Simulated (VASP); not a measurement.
# Gap of BiClO, level by level, part 6 of 6

How does the gap of BiClO depend on the functional? LASPH is on for some levels and off for others; the table marks which. The start is a cell from a database of measured crystal structures.

VASP 6.6.1, plane waves and PAW; the level of theory is named at each step.

So far, least gap on mesh and path (eV): step 2 (bands, level LDA, k 4×4×2) 2.48; step 8 (bands, level HSE06, k 4×4×2) 3.62; step 9 (bands, level r2SCANh, k 4×4×2) 3.64; step 10 (bands, level B3LYP, k 4×4×2) 4.06; step 11 (bands, level PBEsol + SOC) 2.31.

## Step 12: Bands with TB-mBJ + SOC

This step: TB-mBJ, spin-orbit coupling; plane waves and PAW (Bi_d, Cl, O) (VASP 6.6.1).

File INCAR:

```
SYSTEM = BiClO
PREC = Accurate
ENCUT = 520
EDIFF = 1E-06
NELM = 150
ISMEAR = 0
SIGMA = 0.02
LREAL = .FALSE.
ALGO = Normal
METAGGA = MBJ
LASPH = .TRUE.
LNONCOLLINEAR = .TRUE.
MAGMOM = 0 0 0 0 0 0 0 0 0 0 0 0 0 0 0 0 0 0
NBANDS = 68
GGA_COMPAT = .FALSE.
LSORBIT = .TRUE.
LORBIT = 11
LWAVE = .FALSE.
LCHARG = .FALSE.
KPAR = 8
```

File POSCAR:

```
BiClO
1.0
    3.8855100000      0.0000000000      0.0000000000
    0.0000000000      3.8855100000      0.0000000000
    0.0000000000      0.0000000000      7.3489000000
Bi Cl O
2 2 2
Direct
    0.5000000000      0.0000000000      0.3290400000
    0.0000000000      0.5000000000      0.6709600000
    0.0000000000      0.5000000000      0.1472000000
    0.5000000000      0.0000000000      0.8528000000
    0.0000000000      0.0000000000      0.5000000000
    0.5000000000      0.5000000000      0.5000000000
```

File KPOINTS:

```
Automatic mesh
0
Gamma
5 5 3
0 0 0
```

File KPOINTS_OPT:

```
Line mode
16
Line-mode
Reciprocal
  0.00000000   0.00000000   0.00000000 GAMMA
  0.00000000   0.50000000   0.00000000 X

  0.00000000   0.50000000   0.00000000 X
  0.50000000   0.50000000   0.00000000 M

  0.50000000   0.50000000   0.00000000 M
  0.00000000   0.00000000   0.00000000 GAMMA

  0.00000000   0.00000000   0.00000000 GAMMA
  0.00000000   0.00000000   0.50000000 Z

  0.00000000   0.00000000   0.50000000 Z
  0.00000000   0.50000000   0.50000000 R

  0.00000000   0.50000000   0.50000000 R
  0.50000000   0.50000000   0.50000000 A

  0.50000000   0.50000000   0.50000000 A
  0.00000000   0.00000000   0.50000000 Z

  0.00000000   0.50000000   0.00000000 X
  0.00000000   0.50000000   0.50000000 R

  0.50000000   0.50000000   0.00000000 M
  0.50000000   0.50000000   0.50000000 A
```

PAW data sets: Bi_d, Cl and O (PBE family, release 64).

Launch:

```console
> mpirun -np 8 vasp_ncl
```

Numbers of over 12 decimals in the logs are rounded to 6 here.

What it wrote:

```text
[banner, memory and clock lines left out]
running    8 mpi-ranks, on    1 nodes
[...]
[... a notice as in an earlier step ...]

 [... a notice as in an earlier step ...]

 LDA part: xc-table for (None), standard interpolation
 POSCAR, INCAR and KPOINTS ok, starting setup
[...]
entering main loop
       N       E                     dE             d eps       ncg     rms          rms(c)
DAV:   1     0.325961258761E+04    0.32596E+04   -0.26765E+04  1648   0.190E+03
DAV:   2     0.260857024882E+04   -0.65104E+03   -0.62693E+03  1696   0.535E+02
DAV:   3     0.247439775765E+04   -0.13417E+03   -0.12637E+03  1928   0.239E+02
DAV:   4     0.246343957114E+04   -0.10958E+02   -0.10695E+02  1952   0.678E+01
[...]
DAV:   8     0.246581762151E+04    0.17735E+01   -0.28518E+00  1808   0.116E+01    0.154E+01
DAV:   9     0.246710014170E+04    0.12825E+01   -0.20971E+00  1684   0.104E+01    0.151E+01
DAV:  10     0.246906161919E+04    0.19615E+01   -0.89089E-01  2068   0.909E+00    0.142E+01
[... 130 further cycles ...]
DAV: 141     0.247347848369E+04    0.62617E+01   -0.47362E+01  2112   0.615E+01    0.571E+00
DAV: 142     0.247155062261E+04   -0.19279E+01   -0.16854E+01  2072   0.175E+01    0.730E+00
DAV: 143     0.246225262936E+04   -0.92980E+01   -0.67804E+01  1836   0.736E+01    0.121E+02
DAV: 144     0.246632180000E+04    0.40692E+01   -0.18361E+01  1788   0.320E+01    0.711E+01
[...]
DAV: 148     0.246608279994E+04    0.74784E+01   -0.23920E+01  1716   0.384E+01    0.583E+01
DAV: 149     0.246579690202E+04   -0.28590E+00   -0.71468E+00  1784   0.176E+01    0.751E+01
DAV: 150     0.247152709849E+04    0.57302E+01   -0.42713E+01  1856   0.567E+01
 [... a notice as in an earlier step ...]

   1 F= 0.24715271E+04 E0= 0.24715271E+04  d E =-.141945E-23  mag=     0.0000    -0.0000     0.0000
 Start KPOINTS_OPT (optional k-point list driver)
k-point batch [1-12\144]
       N       E                     dE             ncg
DAV:   1     0.527498185603E+04    0.72827E+03     1640
DAV:   2    -0.262260650388E+04   -0.78976E+04     1696
DAV:   3    -0.422793523377E+04   -0.16053E+04     1904
DAV:   4    -0.435070592149E+04   -0.12277E+03     1912
[...]
DAV:   9    -0.435786960853E+04   -0.26510E-04     2164
DAV:  10    -0.435786961036E+04   -0.18282E-05     1436
DAV:  11    -0.435786961054E+04   -0.18318E-06     1112
[...]
k-point batch [133-144\144]
       N       E                     dE             ncg
DAV:   1     0.496061042273E+04   -0.19079E+05     1704
DAV:   2    -0.292726860272E+04   -0.78879E+04     1728
DAV:   3    -0.436828393672E+04   -0.14410E+04     1952
DAV:   4    -0.446358465530E+04   -0.95301E+02     1864
[...]
DAV:   9    -0.446958257091E+04   -0.26324E-04     2120
DAV:  10    -0.446958257281E+04   -0.19058E-05     1516
DAV:  11    -0.446958257297E+04   -0.15571E-06     1044
```

Wall time 14 min (8 MPI ranks of Intel Xeon 6975P-C (Granite Rapids), shared host); peak memory 5.4 GiB.

Parts of OUTCAR (step 12):

```text
 k-point     1 :       0.0000    0.0000    0.0000
  band No.  band energies     occupation
    ...
     52       3.8973      1.00000
     53       3.9261      1.00000
     54       3.9261      1.00000
     55       4.5140      1.00000
     56       4.5143      1.00000
     57       8.3789      0.00000
     58       8.3794      0.00000
     59       8.6372      0.00000
     60       8.6374      0.00000
     61      10.7425      0.00000
    ...

  Total     -155.3600290   -155.3600290   -156.3343341      0.0000000      0.0000000      0.0000000
  in kB    -2243.5279085  -2243.5279085  -2257.5976826      0.0000000      0.0000000      0.0000000
  external PRESSURE =   -2248.2178332 kB  Pullay stress =       0.0000000 kB

 POSITION                                       TOTAL-FORCE (eV/Angst)
 -----------------------------------------------------------------------------------
      1.94276      0.00000      2.41808         0.000000     -0.000000     -1.451811
      0.00000      1.94276      4.93082         0.000000     -0.000000      1.451811
      0.00000      1.94276      1.08176         0.000000      0.000000      7.228824
      1.94276      0.00000      6.26714         0.000000     -0.000000     -7.228824
      0.00000      0.00000      3.67445         0.000000     -0.000000      0.000000
      1.94276      1.94276      3.67445        -0.000000     -0.000000      0.000000
 -----------------------------------------------------------------------------------
    total drift:                                0.000000      0.000000      0.000000

  FREE ENERGIE OF THE ION-ELECTRON SYSTEM (eV)
  ---------------------------------------------------
  free  energy   TOTEN  =      2471.5270984892 eV

  energy  without entropy=     2471.5270984892  energy(sigma->0) =     2471.52709849

 Spin-Orbit-Coupling matrix elements
 Ion:    1  E_soc:     -0.9154698
 Ion:    2  E_soc:     -0.9154698
 Ion:    3  E_soc:     -0.0034748
 Ion:    4  E_soc:     -0.0034748
 Ion:    5  E_soc:     -0.0007841
 Ion:    6  E_soc:     -0.0007841

 magnetization (x)
# of ion       s       p       d       tot
------------------------------------------
    1        0.000  -0.000   0.000  -0.000
    2        0.000   0.000   0.000   0.000
    3        0.000  -0.000   0.000  -0.000
    4        0.000  -0.000   0.000  -0.000
    5        0.000   0.000   0.000   0.000
    6        0.000   0.000   0.000   0.000
--------------------------------------------------
tot          0.000  -0.000   0.000  -0.000

 magnetization (y)
# of ion       s       p       d       tot
------------------------------------------
    1        0.000   0.000   0.000   0.000
    2        0.000   0.000   0.000   0.000
    3        0.000   0.000   0.000   0.000
    4       -0.000  -0.000   0.000  -0.000
    5       -0.000   0.000   0.000  -0.000
    6       -0.000   0.000   0.000  -0.000
--------------------------------------------------
tot         -0.000  -0.000   0.000  -0.000

 magnetization (z)
# of ion       s       p       d       tot
------------------------------------------
    1       -0.000   0.000  -0.000  -0.000
    2       -0.000   0.000  -0.000  -0.000
    3        0.000  -0.000   0.000  -0.000
    4       -0.000  -0.000   0.000  -0.000
    5        0.000   0.000   0.000   0.000
    6        0.000   0.000   0.000   0.000
--------------------------------------------------
tot         -0.000   0.000  -0.000   0.000

[... 8 parts as in an earlier step ...]

[... 11 further parts left out ...]
[key lines of the parts left out:]
E-fermi :   5.2138
```

The electronic loop ended without reaching EDIFF, so its numbers are not used.

## Step 13: The ladder as a table

This step: ladder of functionals on one cell; plane waves and PAW (VASP 6.6.1).

Derived from the runs above.

A gap of 0 means none; cost is the wall time of each run, as given at its step, times its ranks, without the set-up around it; LASPH differs between rows, which moves results and costs too. Results by level, by row:

| level | gap (eV) | least direct gap (eV) | pressure (GPa) | cost (core minutes) | LASPH |
| --- | --- | --- | --- | --- | --- |
| LDA | 2.476 | 2.851 | -2.72 | 5.87 | off |
| PBEsol | 2.517 | 2.904 | -0.11 | 5.87 | off |
| r2SCAN | 3.034 | 3.453 | 1.62 | 17.2 | on |
| AM05 | 2.581 | 2.963 | 0.56 | 5.87 | off |
| HSE06 | 3.617 | 4.157 | - | 90.1 | on |
| r2SCANh | 3.643 | 4.135 | - | 97.3 | on |
| B3LYP | 4.058 | 4.55 | - | 96.4 | on |
| PBEsol + SOC | 2.307 | 2.689 | 0.15 | 34 | on |

## Step 14: What came out

```json
{
 "gap, LDA": "2.48 eV",
 "gap, PBEsol": "2.52 eV",
 "gap, r2SCAN": "3.03 eV",
 "gap, AM05": "2.58 eV",
 "gap, HSE06": "3.62 eV",
 "gap, r2SCANh": "3.64 eV",
 "gap, B3LYP": "4.06 eV",
 "gap, PBEsol + SOC": "2.31 eV"
}
```

For BiClO, without spin-orbit coupling, the functional decides between a gap of 2.48 eV (LDA) and 4.06 eV (B3LYP), while across these levels the cost spans a factor of 17. HSE06 moves the gap by +1.10 eV from PBEsol, at about 15 times the core time, though on fewer points of the path. On r2SCAN the gap grows with the share of exact exchange: 3.03 eV at none, 3.64 eV at 0.10. Spin-orbit coupling changes the PBEsol gap by -0.21 eV (the two runs use different meshes). Adding the spin-orbit shift of PBEsol (-0.21 eV) to levels run without it gives estimates of 3.41 eV for HSE06, 3.43 eV for r2SCANh and 3.85 eV for B3LYP; the shift need not carry over unchanged. All levels use one geometry, and one mesh but for spin-orbit runs, kept coarse to afford the hybrids, so no gap here is fully converged. Costs come from a shared host, and the hybrids use PRECFOCK = Fast. Not obtained: TB-mBJ, because the run did not converge. Not obtained: TB-mBJ + SOC, because the run did not converge. These are single-particle gaps of a static lattice, without excitons or temperature. LASPH is on for some levels and off for others, so differences between them are not the functional's alone. The spin-orbit shifts include the switch to LASPH.

## Mending the failed run

The band run in step 12 didn't reach self-consistency in the 150 steps that NELM allowed. Late in its longest cycle it stood at:

```text
DAV: 148     0.246608279994E+04    0.74784E+01   -0.23920E+01  1716   0.384E+01    0.583E+01
DAV: 149     0.246579690202E+04   -0.28590E+00   -0.71468E+00  1784   0.176E+01    0.751E+01
DAV: 150     0.247152709849E+04    0.57302E+01   -0.42713E+01  1856   0.567E+01
```

VASP says so:

```text
 -----------------------------------------------------------------------------
|                                                                             |
|           W    W    AA    RRRRR   N    N  II  N    N   GGGG   !!!           |
|           W    W   A  A   R    R  NN   N  II  NN   N  G    G  !!!           |
|           W    W  A    A  R    R  N N  N  II  N N  N  G       !!!           |
|           W WW W  AAAAAA  RRRRR   N  N N  II  N  N N  G  GGG   !            |
|           WW  WW  A    A  R   R   N   NN  II  N   NN  G    G                |
|           W    W  A    A  R    R  N    N  II  N    N   GGGG   !!!           |
|                                                                             |
|     The electronic self-consistency was not achieved in the given           |
|     number of steps (NELM). The forces and other quantities evaluated       |
|     might not be reliable so examine the results carefully. If you find     |
|     spurious results, we suggest increasing NELM, if you were close to      |
|     convergence or switching to a different ALGO or adjusting the           |
|     density mixing parameters otherwise.                                    |
|                                                                             |
 -----------------------------------------------------------------------------
```

The first run and the new tries:

| run | outcome | wall time |
| --- | --- | --- |
| first run | not converged after 150 cycles | 14 min |
| the same settings | not converged after 150 cycles | 11 min |
| gentler mixing of the density and more electronic steps | not converged after 500 cycles | 33 min |
| the data sets Bi_d_GW + Cl_GW + O_GW at 520 eV and more electronic steps | converged after 39 cycles | 5.9 min |

The first run was on 8 MPI ranks of Intel Xeon 6975P-C (Granite Rapids), shared host. The new runs used another build of VASP 6.6.1, on 16 MPI ranks of AMD EPYC (Zen 3) in a virtual machine, shared host. The input that worked differs from the first in these lines:

```diff
-NELM = 150
+NELM = 300
-NBANDS = 68
```

Started by `mpirun -np 16 vasp_ncl`, it ends with:

```text
DAV:  37     0.247033641075E+04   -0.11025E-04   -0.25977E-09   912   0.982E-04    0.163E-04
DAV:  38     0.247033643606E+04    0.25315E-04   -0.22817E-09   912   0.802E-04    0.172E-04
DAV:  39     0.247033643552E+04   -0.54378E-06   -0.18716E-09   912   0.805E-04
   1 F= 0.24703364E+04 E0= 0.24703364E+04  d E =-.358334-118  mag=    -0.0000     0.0000     0.0000
```

Among its results: gap 3.264 eV. The run that converged has the data sets Bi_d_GW, Cl_GW and O_GW in place of Bi_d, Cl and O. Gentler mixing on the first data sets didn't help. The new run's energies have another zero than those of runs on the first data sets. A cycle that is hard to converge can have several self-consistent states close together, and this doesn't show that it found the lowest.

[Lines on the potential files, build, host, timing and source positions are cut from VASP's logs without a mark.]

[Logs are printed without paths, hosts, clocks, repeated set-up lines and the standing remarks that a program may print on its own settings, such as how far it seeks lower states.]

[Hosts, paths, dates, database ids (printed as entryN), source tags and the programs' standing remarks are cut or masked in the printed files.]

[In band tables of VASP the shares of atoms and orbitals are scaled to a sum of 1 inside the atoms' spheres.]
